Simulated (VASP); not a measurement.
# Aluminum: melt and quench, part 7 of 8

Aim: melt Aluminum, cool it fast and look at the structure left behind. The start is a cell from a database of measured crystal structures.

VASP 6.6.1; PBEsol; plane waves and PAW (Al).

So far, mean temperature over the second half (K): step 3 (molecular dynamics, ensemble rescale, TEBEG 2000) 1993; step 4 (molecular dynamics, ensemble langevin, TEBEG 2000) 977; step 5 (molecular dynamics, ensemble nose, TEBEG 300) 191.

**6. Relax the last frame**

Relaxing the last frame removes the thermal motion and shows the structure under it.

INCAR

```
SYSTEM = Al
PREC = Normal
ENCUT = 300
EDIFF = 1E-05
NELM = 120
ISMEAR = 0
SIGMA = 0.05
LREAL = Auto
ALGO = Fast
GGA = PS
LORBIT = 11
LWAVE = .FALSE.
LCHARG = .FALSE.
KPAR = 4
IBRION = 2
NSW = 60
ISIF = 2
EDIFFG = -0.03
POTIM = 0.4
MAXMIX = 40
ISYM = 0
```

POSCAR

```
Al
1.0
    0.0000000000      6.0875656700      6.0875656700
    6.0875656700      0.0000000000      6.0875656700
    8.1167542200      8.1167542200      0.0000000000
Al
36
Direct
    0.8875465800      0.9573598100      0.8994961500
    0.0395074600      0.2201437600      0.1105461000
    0.8517591200      0.0908920000      0.4323759400
    0.0120385400      0.8554773900      0.6418793000
    0.8629485400      0.4220782400      0.9243341200
    0.9210479400      0.4306121500      0.2683009900
    0.8383134700      0.5288301700      0.4863528400
    0.0067652800      0.2780932900      0.7003257100
    0.7009201000      0.7742302100      0.9106297900
    0.8212380600      0.0888300500      0.1010740200
    0.9847465600      0.8467875700      0.2963618600
    0.8140747500      0.6490788600      0.6786577900
    0.1769487900      0.0485338000      0.9046652500
    0.2484239300      0.0029765500      0.2782469800
    0.1057974800      0.1820171500      0.4707778700
    0.2632147700      0.9091766400      0.6839051700
    0.2736981200      0.3695239000      0.0908292400
    0.2362388600      0.4901949800      0.2868954800
    0.3849738200      0.2553261100      0.4938601900
    0.2529417000      0.3743901700      0.7373118800
    0.0571184200      0.7284299100      0.0906931500
    0.3693713400      0.7824137900      0.1164509200
    0.1832134900      0.6318312900      0.4808707100
    0.0796425600      0.5935151600      0.9053940000
    0.6605524300      0.7911784200      0.1754302500
    0.4722103200      0.1409543300      0.2762110800
    0.6434372500      0.8984649600      0.4844032300
    0.5440506100      0.0179088900      0.6974878600
    0.6354852200      0.3019420600      0.9213225800
    0.6391037300      0.4432107100      0.2044099300
    0.7386873000      0.1931975400      0.6894097300
    0.4336612300      0.1194940100      0.9439938100
    0.4383082300      0.6658486700      0.9078011300
    0.5870032900      0.4267707800      0.4760962100
    0.4390377600      0.7807139500      0.4567899700
    0.4698212500      0.5286422500      0.7227533700
```

KPOINTS

```
Automatic mesh
0
Gamma
2 2 2
0 0 0
```

PAW data sets: Al (PBE family, release 64).

The run is started by

```
> mpirun -np 4 vasp_std
```

Output:

```text
[banner, memory and clock lines left out]
running    4 mpi-ranks, on    1 nodes
 distrk:  each k-point on    1 cores,    4 groups
 distr:  one band on    1 cores,    1 groups

 POSCAR found type information on POSCAR Al
 POSCAR found :  1 types and      36 ions
 [... a notice as in an earlier step ...]

 LDA part: xc-table for (Slater+PW92), standard interpolation
 POSCAR, INCAR and KPOINTS ok, starting setup
 FFT: planning ... GRIDC
 FFT: planning ... GRID_SOFT
 FFT: planning ... GRID
 WAVECAR not read
 entering main loop
       N       E                     dE             d eps       ncg     rms          rms(c)
DAV:   1     0.818718856346E+02    0.81872E+02   -0.27001E+04  1168   0.766E+02
DAV:   2    -0.133571627823E+03   -0.21544E+03   -0.20287E+03  1411   0.121E+02
DAV:   3    -0.145757010085E+03   -0.12185E+02   -0.11733E+02  1456   0.242E+01
DAV:   4    -0.145971883933E+03   -0.21487E+00   -0.21348E+00  1400   0.354E+00
DAV:   5    -0.145975453639E+03   -0.35697E-02   -0.35673E-02  1424   0.470E-01    0.918E+00
RMM:   6    -0.145075968060E+03    0.89949E+00   -0.86605E-01  1168   0.149E+00    0.523E+00
RMM:   7    -0.144705392408E+03    0.37058E+00   -0.44028E-01  1168   0.126E+00    0.906E-01
RMM:   8    -0.144680072376E+03    0.25320E-01   -0.39533E-02  1169   0.542E-01    0.428E-01
RMM:   9    -0.144677810718E+03    0.22617E-02   -0.87652E-03  1188   0.240E-01    0.297E-01
RMM:  10    -0.144677678005E+03    0.13271E-03   -0.15794E-03  1179   0.114E-01    0.942E-02
RMM:  11    -0.144677587379E+03    0.90627E-04   -0.62276E-04  1173   0.630E-02    0.565E-02
RMM:  12    -0.144677599255E+03   -0.11876E-04   -0.16762E-04  1198   0.337E-02    0.167E-02
RMM:  13    -0.144677597027E+03    0.22274E-05   -0.24480E-05   777   0.145E-02
   1 F= -.14467760E+03 E0= -.14467068E+03  d E =-.144678E+03
 curvature:   0.00 expect dE= 0.000E+00 dE for cont linesearch  0.000E+00
 trial: gam= 0.00000 g(F)=  0.170E+00 g(S)=  0.000E+00 ort = 0.000E+00 (trialstep = 0.100E+01)
 search vector abs. value=  0.170E+00
 bond charge predicted
       N       E                     dE             d eps       ncg     rms          rms(c)
DAV:   1    -0.144826771211E+03   -0.14917E+00   -0.86548E-01  1336   0.282E+00    0.424E-01
RMM:   2    -0.144826172513E+03    0.59870E-03   -0.42359E-02  1168   0.655E-01    0.166E-01
RMM:   3    -0.144826278906E+03   -0.10639E-03   -0.47556E-03  1169   0.228E-01    0.142E-01
RMM:   4    -0.144826307927E+03   -0.29021E-04   -0.78795E-04  1185   0.923E-02    0.158E-01
RMM:   5    -0.144826332634E+03   -0.24707E-04   -0.40039E-04  1169   0.538E-02    0.275E-01
RMM:   6    -0.144826302787E+03    0.29847E-04   -0.13464E-04  1165   0.316E-02    0.775E-02
RMM:   7    -0.144826309579E+03   -0.67926E-05   -0.29039E-05   816   0.165E-02
   2 F= -.14482631E+03 E0= -.14481937E+03  d E =-.148713E+00
[... from here on, the cycles between the ionic steps are left out ...]
   3 F= -.14500709E+03 E0= -.14499958E+03  d E =-.329493E+00
   4 F= -.14507793E+03 E0= -.14507100E+03  d E =-.708350E-01
   5 F= -.14512125E+03 E0= -.14511512E+03  d E =-.114162E+00
   6 F= -.14516540E+03 E0= -.14515931E+03  d E =-.441473E-01
   7 F= -.14518331E+03 E0= -.14517718E+03  d E =-.620604E-01
   8 F= -.14520217E+03 E0= -.14519615E+03  d E =-.188587E-01
   9 F= -.14520632E+03 E0= -.14520030E+03  d E =-.230033E-01
  10 F= -.14521779E+03 E0= -.14521160E+03  d E =-.114711E-01
  11 F= -.14521938E+03 E0= -.14521312E+03  d E =-.130622E-01
  12 F= -.14522675E+03 E0= -.14522075E+03  d E =-.736943E-02
  13 F= -.14522801E+03 E0= -.14522213E+03  d E =-.863174E-02
  14 F= -.14523321E+03 E0= -.14522742E+03  d E =-.520011E-02
  15 F= -.14523350E+03 E0= -.14522774E+03  d E =-.549146E-02
  16 F= -.14523737E+03 E0= -.14523165E+03  d E =-.387270E-02
  17 F= -.14523760E+03 E0= -.14523188E+03  d E =-.409790E-02
  18 F= -.14524151E+03 E0= -.14523584E+03  d E =-.390670E-02
  19 F= -.14524240E+03 E0= -.14523674E+03  d E =-.480627E-02
  20 F= -.14524577E+03 E0= -.14524012E+03  d E =-.336280E-02
  21 F= -.14524787E+03 E0= -.14524221E+03  d E =-.546328E-02
  22 F= -.14525116E+03 E0= -.14524547E+03  d E =-.329311E-02
  23 F= -.14525707E+03 E0= -.14525140E+03  d E =-.920499E-02
  24 F= -.14526197E+03 E0= -.14525630E+03  d E =-.489624E-02
  25 F= -.14527153E+03 E0= -.14526573E+03  d E =-.144602E-01
  26 F= -.14526418E+03 E0= -.14525739E+03  d E =-.710238E-02
  27 F= -.14527336E+03 E0= -.14526731E+03  d E =-.162883E-01
  28 F= -.14527765E+03 E0= -.14527146E+03  d E =-.428379E-02
  29 F= -.14528537E+03 E0= -.14527873E+03  d E =-.120101E-01
  30 F= -.14527623E+03 E0= -.14526870E+03  d E =-.286927E-02
  31 F= -.14528654E+03 E0= -.14527969E+03  d E =-.131758E-01
  32 F= -.14529321E+03 E0= -.14528629E+03  d E =-.667734E-02
  33 F= -.14529968E+03 E0= -.14529266E+03  d E =-.131399E-01
  34 F= -.14530582E+03 E0= -.14529854E+03  d E =-.614046E-02
  35 F= -.14530821E+03 E0= -.14530072E+03  d E =-.853408E-02
  36 F= -.14530837E+03 E0= -.14530081E+03  d E =-.869364E-02
  37 F= -.14531350E+03 E0= -.14530571E+03  d E =-.512650E-02
  38 F= -.14531392E+03 E0= -.14530607E+03  d E =-.555037E-02
  39 F= -.14531649E+03 E0= -.14530843E+03  d E =-.257074E-02
  40 F= -.14531690E+03 E0= -.14530873E+03  d E =-.298328E-02
  41 F= -.14531855E+03 E0= -.14531030E+03  d E =-.164136E-02
  42 F= -.14531872E+03 E0= -.14531044E+03  d E =-.181074E-02
 curvature:  -6.35 expect dE=-0.316E-02 dE for cont linesearch -0.118E-09
 trial: gam= 0.56470 g(F)=  0.497E-03 g(S)=  0.000E+00 ort = 0.188E-06 (trialstep = 0.379E+01)
 search vector abs. value=  0.111E-02
 bond charge predicted
       N       E                     dE             d eps       ncg     rms          rms(c)
DAV:   1    -0.145319909502E+03   -0.11982E-02   -0.56741E-02  1172   0.775E-01    0.797E-02
RMM:   2    -0.145319911573E+03   -0.20711E-05   -0.15233E-03  1168   0.130E-01    0.867E-02
RMM:   3    -0.145319914288E+03   -0.27149E-05   -0.20038E-04  1173   0.478E-02    0.789E-02
RMM:   4    -0.145319915330E+03   -0.10424E-05   -0.33301E-05   864   0.196E-02
  43 F= -.14531992E+03 E0= -.14531159E+03  d E =-.120005E-02
 trial-energy change:   -0.001200  1 .order   -0.001173   -0.001886   -0.000460
 step:   5.0172(harm=  5.0172)  dis= 0.00707  next Energy=  -145.319963 (dE=-0.125E-02)
 reached required accuracy - stopping structural energy minimisation
```

The job ended after 15 min (4 MPI ranks of AMD EPYC 7R43, shared host; peak memory 1.3 GiB).

From OUTCAR (step 6):

```text
   ENCUT  =  300.0 eV  22.05 Ry    4.70 a.u.  12.16 12.16 16.21*2*pi/ulx,y,z

   NELECT =     108.0000    total number of electrons

 E-fermi :   7.8845

 k-point     1 :       0.0000    0.0000    0.0000
  band No.  band energies     occupation
    ...
     53       7.4293      2.00000
     54       7.6692      2.00000
     55       7.7159      2.00000
     56       7.8905      0.86450
     57       7.8982      0.69793
     58       8.2210      0.00000
     59       8.2537      0.00000
     60       8.2704      0.00000
     61       8.3027      0.00000
     62       8.4398      0.00000
    ...

  Total        2.5942833     11.8717631      4.1202857      5.5761309      3.6356298      0.9304703
  in kB        6.9092081     31.6173957     10.9733241     14.8505944      9.6825673      2.4780691
  external PRESSURE =      16.4999760 kB  Pullay stress =       0.0000000 kB

 POSITION                                       TOTAL-FORCE (eV/Angst)
 -----------------------------------------------------------------------------------
     12.98334     12.80336     11.46159        -0.011302      0.006458     -0.000520
      2.32938      1.10251      1.47835         0.000859     -0.002730      0.004618
      4.09508      8.87653      5.83278        -0.005912      0.001764     -0.005552
     10.27728      5.67313      5.37346         0.000220     -0.021141     -0.005063
     10.17773     12.62493      7.69022        -0.000331      0.010800     -0.002862
      4.96739      7.62114      8.21928        -0.001926     -0.006856     -0.001215
      7.34690      8.96512      8.30280        -0.006366      0.004359      0.002537
      7.50179     11.70896      7.84917        -0.000845     -0.002894      0.003325
     12.09679     11.50483      9.22149        -0.000501      0.007522      0.010109
      1.35880      5.93293      5.39524        -0.003039      0.003179     -0.002566
      7.54386      2.46251      5.24697        -0.002222     -0.001669      0.002496
      9.48823     10.36836      9.27703         0.001369      0.003161     -0.000263
      7.63169      8.48390      1.33640        -0.007499      0.002904      0.003316
      8.16289      3.74619      7.62724         0.004959     -0.004678     -0.017941
      4.90841      4.49692      1.66399         0.006239     -0.010537      0.011550
     11.13597      7.34458      7.34610        -0.011328     -0.004390     -0.006965
      2.95221      2.37656      3.87042         0.016048     -0.002313      0.002734
      5.40005      3.68124      4.20071        -0.010264      0.015985      0.004324
      5.65651      6.24428      3.72602        -0.007548     -0.012897      0.004405
      8.36064      7.30722      3.71235        -0.002121      0.004661     -0.008675
      5.11916      1.15973      4.87838        -0.001819     -0.013015      0.007129
      5.52087      3.35031      6.95558         0.012484     -0.003161      0.006117
      7.57082      5.09916      5.26373         0.004238      0.012508      0.004895
     11.08313      7.85799      3.81261        -0.009965     -0.000053      0.004816
[...]
-----------------------------------------------------------------------------------
    total drift:                                0.064277      0.001768      0.035454

  FREE ENERGIE OF THE ION-ELECTRON SYSTEM (eV)
  ---------------------------------------------------
  free  energy   TOTEN  =      -145.3199153301 eV

  energy  without entropy=     -145.3032667144  energy(sigma->0) =     -145.31159102

[... 3 parts as in an earlier step ...]

[... 11 further parts left out ...]
```

Relaxation path (22 of 43):

```csv
step,energy less that of the first step (eV),largest force (eV/Å)
1,0.0000,0.6592
3,-0.3295,0.4363
5,-0.4437,0.2312
7,-0.5057,0.1665
9,-0.5287,0.1223
11,-0.5418,0.1103
13,-0.5504,0.0758
15,-0.5559,0.0634
17,-0.5600,0.0533
19,-0.5648,0.0628
21,-0.5703,0.0726
23,-0.5795,0.0942
25,-0.5939,0.0787
27,-0.5958,0.0999
29,-0.6078,0.0897
31,-0.6089,0.0973
33,-0.6221,0.0976
35,-0.6306,0.0870
37,-0.6359,0.0452
39,-0.6389,0.0318
41,-0.6409,0.0320
43,-0.6423,0.0229
```

The atoms that moved most (Å):

```csv
atom,dx,dy,dz,length
Al4,-0.140,0.390,0.092,0.425
Al30,-0.028,0.164,-0.382,0.417
Al12,0.028,-0.096,0.370,0.383
Al23,-0.179,0.081,0.302,0.360
Al27,-0.017,-0.203,0.272,0.340
Al24,0.121,0.024,-0.285,0.311
Al1,-0.146,0.099,0.231,0.290
Al16,0.050,0.191,0.209,0.288
```

Final coordinates:

```cif
data_structure
_symmetry_space_group_name_H-M 'P 1'
_symmetry_Int_Tables_number 1
_cell_length_a 8.6091
_cell_length_b 8.6091
_cell_length_c 11.4788
_cell_angle_alpha 60.000
_cell_angle_beta 60.000
_cell_angle_gamma 60.000
_cell_volume 601.59
loop_
_atom_site_label
_atom_site_type_symbol
_atom_site_fract_x
_atom_site_fract_y
_atom_site_fract_z
_atom_site_occupancy
Al1 Al 0.92661 0.95618 0.88244 1
Al2 Al 0.02065 0.22219 0.12034 1
Al3 Al 0.87180 0.08635 0.43976 1
Al4 Al 0.06319 0.81951 0.65155 1
Al5 Al 0.83263 0.43063 0.93094 1
Al6 Al 0.89305 0.45712 0.26915 1
Al7 Al 0.81486 0.54904 0.49338 1
Al8 Al 0.99024 0.29913 0.69988 1
Al9 Al 0.70878 0.80602 0.88583 1
Al10 Al 0.81883 0.06744 0.11683 1
Al11 Al 0.01360 0.84831 0.29318 1
Al12 Al 0.83425 0.68968 0.65171 1
Al13 Al 0.17976 0.03977 0.91041 1
Al14 Al 0.26370 0.98923 0.26377 1
Al15 Al 0.10287 0.17047 0.47687 1
Al16 Al 0.29196 0.91477 0.68589 1
Al17 Al 0.27061 0.36518 0.08984 1
Al18 Al 0.20385 0.48620 0.30065 1
Al19 Al 0.35431 0.25776 0.50357 1
Al20 Al 0.21839 0.39143 0.73647 1
Al21 Al 0.07548 0.72589 0.08627 1
Al22 Al 0.39302 0.74957 0.11800 1
Al23 Al 0.22933 0.63534 0.45623 1
Al24 Al 0.04825 0.57804 0.93193 1
Al25 Al 0.66114 0.81044 0.15087 1
Al26 Al 0.46158 0.14628 0.26841 1
Al27 Al 0.65044 0.93607 0.45411 1
Al28 Al 0.53336 0.03344 0.69262 1
Al29 Al 0.63301 0.27789 0.92883 1
Al30 Al 0.62350 0.39603 0.23636 1
Al31 Al 0.74863 0.18121 0.69196 1
Al32 Al 0.41267 0.12319 0.94677 1
Al33 Al 0.46504 0.66429 0.89274 1
Al34 Al 0.57284 0.40778 0.49842 1
Al35 Al 0.44703 0.78335 0.45564 1
Al36 Al 0.44455 0.52385 0.73470 1
```

This step gave:

```yaml
electronic_cycles: 213
free_energy_toten: -145.3199 eV
energy_at_zero_smearing: -145.3116 eV
fermi_energy: 7.885 eV
```

The run ended after 43 ionic steps, 0.642 eV below its first step, once the forces on the free atoms met EDIFFG = -0.03.

(Continued in part 8 of 8.)

[Lines on the potential files, build, host, timing and source positions are cut from VASP's logs without a mark.]

[Logs are printed without paths, hosts, clocks, repeated set-up lines and the standing remarks that a program may print on its own settings, such as how far it seeks lower states.]

[Hosts, paths, dates, database ids (printed as entryN), source tags and the programs' standing remarks are cut or masked in the printed files.]

[Runs that stopped without an error message from VASP are left out.]
